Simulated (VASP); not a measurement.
# Ti: surface energy and work function by face, part 3 of 5

Which face of Ti is cheapest, and which holds its electrons hardest?

VASP 6.6.1; PBE; plane waves and PAW (Ti).

So far. Step 3 (The bulk reference, job self-consistent run, k-mesh …): The run ends at a pressure of -0.07 GPa. Step 4 (Relaxing the slab, 8 atoms, face Ti(0001)): The run ended after 7 ionic steps, 0.120 eV below its first step, once the forces on the free atoms met EDIFFG = -0.03.

**5. Vacuum level and density of states, 8 atoms, face Ti(0001)**

A static run writes the electrostatic potential without exchange and correlation (LVHAR), which is flat in the vacuum and gives the level to count from. The dipole correction cancels the field that unlike faces would set up across the vacuum.

INCAR

```
SYSTEM = Ti
PREC = Normal
ENCUT = 320
EDIFF = 1E-06
NELM = 120
ISMEAR = 1
SIGMA = 0.15
LREAL = .FALSE.
ALGO = Fast
GGA = PE
NBANDS = 24
LASPH = .TRUE.
LORBIT = 11
LWAVE = .FALSE.
LCHARG = .TRUE.
KPAR = 4
IDIPOL = 3
LDIPOL = .TRUE.
DIPOL = 0.5 0.5 0.5
LVHAR = .TRUE.
LVACPOTAV = .TRUE.
NEDOS = 1500
```

POSCAR

```
Ti
1.0
    2.9247316052      0.0000000000      0.0000000000
    1.4623658026      2.5328918694      0.0000000000
    0.0000000000      0.0000000000     31.1857930580
Ti
8
Direct
    0.6666666700      0.6666666700      0.2433430060
    0.0000000000      0.0000000000      0.3120366162
    0.6666666700      0.6666666700      0.3887033266
    0.0000000000      0.0000000000      0.4626934463
    0.6666666700      0.6666666700      0.5373065537
    0.0000000000      0.0000000000      0.6112966734
    0.6666666700      0.6666666700      0.6879633838
    0.0000000000      0.0000000000      0.7566569940
```

KPOINTS

```
Automatic mesh
0
Gamma
12 12 1
0 0 0
```

The projector-augmented-wave data sets are Ti (PBE family, release 64).

Started as:

```
mpirun -np 4 vasp_std
```

The log of the run:

```text
[... set-up lines as in an earlier step ...]
 entering main loop
       N       E                     dE             d eps       ncg     rms          rms(c)
DAV:   1     0.110969949453E+03    0.11097E+03   -0.77871E+03   912   0.737E+02
DAV:   2    -0.531589318912E+02   -0.16413E+03   -0.15395E+03  1024   0.194E+02
DAV:   3    -0.696744251309E+02   -0.16515E+02   -0.15415E+02  1384   0.600E+01
DAV:   4    -0.704890815541E+02   -0.81466E+00   -0.79366E+00  1472   0.147E+01
DAV:   5    -0.705156352542E+02   -0.26554E-01   -0.26291E-01  1408   0.232E+00    0.313E+01
RMM:   6    -0.958552898549E+02   -0.25340E+02   -0.77827E+01  1613   0.698E+01    0.210E+01
RMM:   7    -0.109200902411E+03   -0.13346E+02   -0.10366E+02  1483   0.655E+01    0.221E+01
RMM:   8    -0.669130829309E+02    0.42288E+02   -0.23464E+01  1095   0.261E+01    0.159E+01
RMM:   9    -0.638251891499E+02    0.30879E+01   -0.97748E+00  1439   0.942E+00    0.122E+01
RMM:  10    -0.642358021563E+02   -0.41061E+00   -0.64049E+00  1330   0.102E+01    0.131E+01
[... 91 further cycles ...]
RMM: 102    -0.602276989683E+02   -0.23781E-05   -0.23316E-05   454   0.206E-03    0.408E-03
RMM: 103    -0.602277002948E+02   -0.13265E-05   -0.13229E-05   340   0.186E-03    0.413E-03
RMM: 104    -0.602277024663E+02   -0.21715E-05   -0.21682E-05   344   0.184E-03    0.417E-03
RMM: 105    -0.602277037181E+02   -0.12518E-05   -0.12445E-05   343   0.182E-03    0.423E-03
RMM: 106    -0.602277057954E+02   -0.20773E-05   -0.20535E-05   366   0.182E-03    0.433E-03
RMM: 107    -0.602277069038E+02   -0.11084E-05   -0.11278E-05   337   0.175E-03    0.427E-03
RMM: 108    -0.602277088568E+02   -0.19530E-05   -0.19504E-05   336   0.174E-03    0.431E-03
RMM: 109    -0.602277099053E+02   -0.10486E-05   -0.10491E-05   335   0.173E-03    0.434E-03
RMM: 110    -0.602277117352E+02   -0.18299E-05   -0.18318E-05   334   0.173E-03    0.437E-03
RMM: 111    -0.602277125353E+02   -0.80007E-06   -0.90746E-06   464   0.210E-03
 -----------------------------------------------------------------------------
|                                                                             |
|           W    W    AA    RRRRR   N    N  II  N    N   GGGG   !!!           |
|           W    W   A  A   R    R  NN   N  II  NN   N  G    G  !!!           |
|           W    W  A    A  R    R  N N  N  II  N N  N  G       !!!           |
|           W WW W  AAAAAA  RRRRR   N  N N  II  N  N N  G  GGG   !            |
|           WW  WW  A    A  R   R   N   NN  II  N   NN  G    G                |
|           W    W  A    A  R    R  N    N  II  N    N   GGGG   !!!           |
|                                                                             |
|     Did not find any points to average over, which means that no vacuum     |
|     field-free region was found. Please increase the size of  your cell     |
|     in the dimension of the dipole correction to obtain accurate            |
|     workfunction values.                                                    |
|                                                                             |
 -----------------------------------------------------------------------------

   1 F= -.60227713E+02 E0= -.60228816E+02  d E =0.331017E-02
```

Elapsed: 45 s, on 4 MPI ranks of Intel Xeon 6975P-C (Granite Rapids), shared host; peak memory 0.7 GiB.

OUTCAR, selected parts (step 5):

```text
   NELECT =      32.0000    total number of electrons

 dipolmoment           0.000000      0.000000     -0.000004 electrons x Angstroem

 E-fermi :   0.1923

 k-point     1 :       0.0000    0.0000    0.0000
  band No.  band energies     occupation
    ...
      5      -3.6769      2.00000
      6      -3.1028      2.00000
      7      -2.7170      2.00000
      8      -2.5401      2.00000
      9      -0.0618      2.03764
     10       0.3208     -0.00628
     11       0.3925     -0.06771
     12       0.5997     -0.00083
     13       0.6983     -0.00002
     14       0.7699     -0.00000
    ...

  Total       -0.6877583     -0.6877583     -0.4426041      0.0000000      0.0000000      0.0000000
  in kB       -4.7696547     -4.7696547     -3.0694925      0.0000000      0.0000000      0.0000000
  external PRESSURE =      -4.2029340 kB  Pullay stress =       0.0000000 kB

 POSITION                                       TOTAL-FORCE (eV/Angst)
 -----------------------------------------------------------------------------------
      2.92473      1.68859      7.58884        -0.000000      0.000000     -0.004316
      0.00000      0.00000      9.73111        -0.000000      0.000000      0.047363
      2.92473      1.68859     12.12202         0.000000      0.000000     -0.015304
      0.00000      0.00000     14.42946         0.000000     -0.000000      0.015231
      2.92473      1.68859     16.75633         0.000000      0.000000     -0.015231
      0.00000      0.00000     19.06377        -0.000000     -0.000000      0.015304
      2.92473      1.68859     21.45468         0.000000     -0.000000     -0.047363
      0.00000      0.00000     23.59695         0.000000     -0.000000      0.004316
 -----------------------------------------------------------------------------------
    total drift:                                0.000001      0.000001     -0.000150

  FREE ENERGIE OF THE ION-ELECTRON SYSTEM (eV)
  ---------------------------------------------------
  free  energy   TOTEN  =       -60.2277125353 eV

  energy  without entropy=      -60.2310227093  energy(sigma->0) =      -60.22881593

 vacuum level on the upper side and lower side of the slab         4.572         4.572

[... 8 parts as in an earlier step ...]

[... 9 further parts left out ...]
```

This step gave:

```
electronic cycles                          : 111
free energy (TOTEN)                        : -60.2277 eV
energy at zero smearing                    : -60.2288 eV
Fermi energy                               : 0.1923 eV
dipole moment                              : 0, 0, -4.00e-6 e·Å
vacuum levels                              : 4.572, 4.572 eV
work functions of the upper and lower face : 4.380, 4.380 eV
```

The planar average of the electrostatic potential oscillates, so the rows of the table below give means over windows of 2.34 Å about each position, cut where the curve ends. Its maxima inside the range that stand out by 2 % of the span (Å: eV): 8.7: -1.59, 10.9: -0.141, 13.3: -0.670, 15.6: -0.494, 17.9: -0.670, 20.3: -0.141, 22.5: -1.59. Its minima: 7.6: -5.50, 9.7: -5.34, 12.1: -5.33, 14.5: -5.37, 16.7: -5.37, 19.0: -5.33, 21.5: -5.34, 23.6: -5.51.

Zero at the Fermi level. The planar average of the electrostatic potential by height; means over each step:

```csv
height (Å),planar average of the electrostatic potential (eV)
1.17,4.38
3.51,4.36
5.85,2.10
8.19,-3.63
10.53,-2.93
12.87,-3.18
15.21,-3.12
17.55,-3.20
19.89,-2.92
22.23,-3.61
24.57,-0.916
26.91,4.29
29.25,4.38
```

Density of states in the PAW spheres, an atom over height of the layer and energy from the Fermi level.

Values in states/eV, 22 rows by 8 columns, each cell a mean:
```
1.86 1.37 1.92 1.89 1.89 1.92 1.37 1.86
1.81 0.96 1.28 1.17 1.17 1.28 0.96 1.81
1.32 0.78 1.11 0.94 0.94 1.11 0.78 1.32
1.25 1.46 1.75 1.64 1.64 1.75 1.46 1.25
1.43 1.58 1.04 1.25 1.25 1.04 1.58 1.43
0.81 1.00 1.06 1.15 1.15 1.06 1.00 0.81
1.01 1.25 1.06 1.08 1.08 1.06 1.25 1.01
0.79 1.00 0.86 0.90 0.90 0.86 1.00 0.79
0.45 0.61 0.57 0.59 0.59 0.57 0.61 0.45
0.23 0.27 0.27 0.32 0.32 0.27 0.27 0.23
0.20 0.21 0.21 0.19 0.19 0.21 0.21 0.20
0.14 0.17 0.18 0.21 0.21 0.18 0.17 0.14
0.10 0.12 0.11 0.09 0.09 0.11 0.12 0.10
0.08 0.13 0.11 0.14 0.14 0.11 0.13 0.08
0.06 0.10 0.07 0.07 0.07 0.07 0.10 0.06
0.03 0.06 0.08 0.07 0.07 0.08 0.06 0.03
0.01 0.02 0.03 0.04 0.04 0.03 0.02 0.01
0.00 0.00 0.00 0.00 0.00 0.00 0.00 0.00
0.00 0.00 0.00 0.00 0.00 0.00 0.00 0.00
0.00 0.00 0.00 0.00 0.00 0.00 0.00 0.00
0.00 0.00 0.00 0.00 0.00 0.00 0.00 0.00
0.00 0.00 0.00 0.00 0.00 0.00 0.00 0.00
```
Columns: height of the layer (Å) from 7.6 to 23.6 (not evenly spaced); rows upwards: energy from the Fermi level (eV) from -7.9 to 0.5.

Valence density in the ca plane at fractional y = 0.000, with atoms of Ti within 0.2 Å of it. It is the smooth field of the valence electrons, not physical close to the nuclei.

Ten even steps from '0' (0.0 e/Å³) to '9' (1.1 e/Å³), each cell a mean:
```
11136852111111124774211112222587300000000000
11123421111111112342111111112343100000000000
11111111111211111111111111111121100000000000
11111111111221111111111122111111100000000000
11111111111221111111111122111111100000000000
11112221111111111221111111111222100000000000
11125642111111113563111112222465200000000000
11248963111111125995211112223698300000000000
```
Columns run along c (16.0 Å, from fractional 0.40 to 0.92 of the cell), rows up along a (2.9 Å). Atoms in or near the plane, at fractional coordinates: Ti at (0.46, 0.00), Ti at (0.61, 0.00), Ti at (0.76, 0.00).

Only the dipole across the slab is computed (IDIPOL = 3); zeros along the plane are no results.

This run ends 0.055 eV above the last step of the relaxation at the same geometry, so it did not reach the same electronic state, and its levels are doubtful.

The map of layer states is cut here 0.5 eV above the Fermi level, so it leaves out the states above that.

The vacuum level lies 4.38 eV above the Fermi level at the upper face; both faces agree, as the slab has next to no dipole.

The program found no field-free point at its default tolerance, but its printed level agrees with the flat part of the planar average.

On this mesh the fine structure of the density of states is sampling noise, and high empty states may be cut by the number of bands.

(Part 3 of 5 ends here.)

[Lines on the potential files, build, host, timing and source positions are cut from VASP's logs without a mark.]

[Logs are printed without paths, hosts, clocks, repeated set-up lines and the standing remarks that a program may print on its own settings, such as how far it seeks lower states.]

[Hosts, paths, dates, database ids (printed as entryN), source tags and the programs' standing remarks are cut or masked in the printed files.]

[Runs that stopped without an error message from VASP are left out.]

[In band tables of VASP the shares of atoms and orbitals are scaled to a sum of 1 inside the atoms' spheres.]
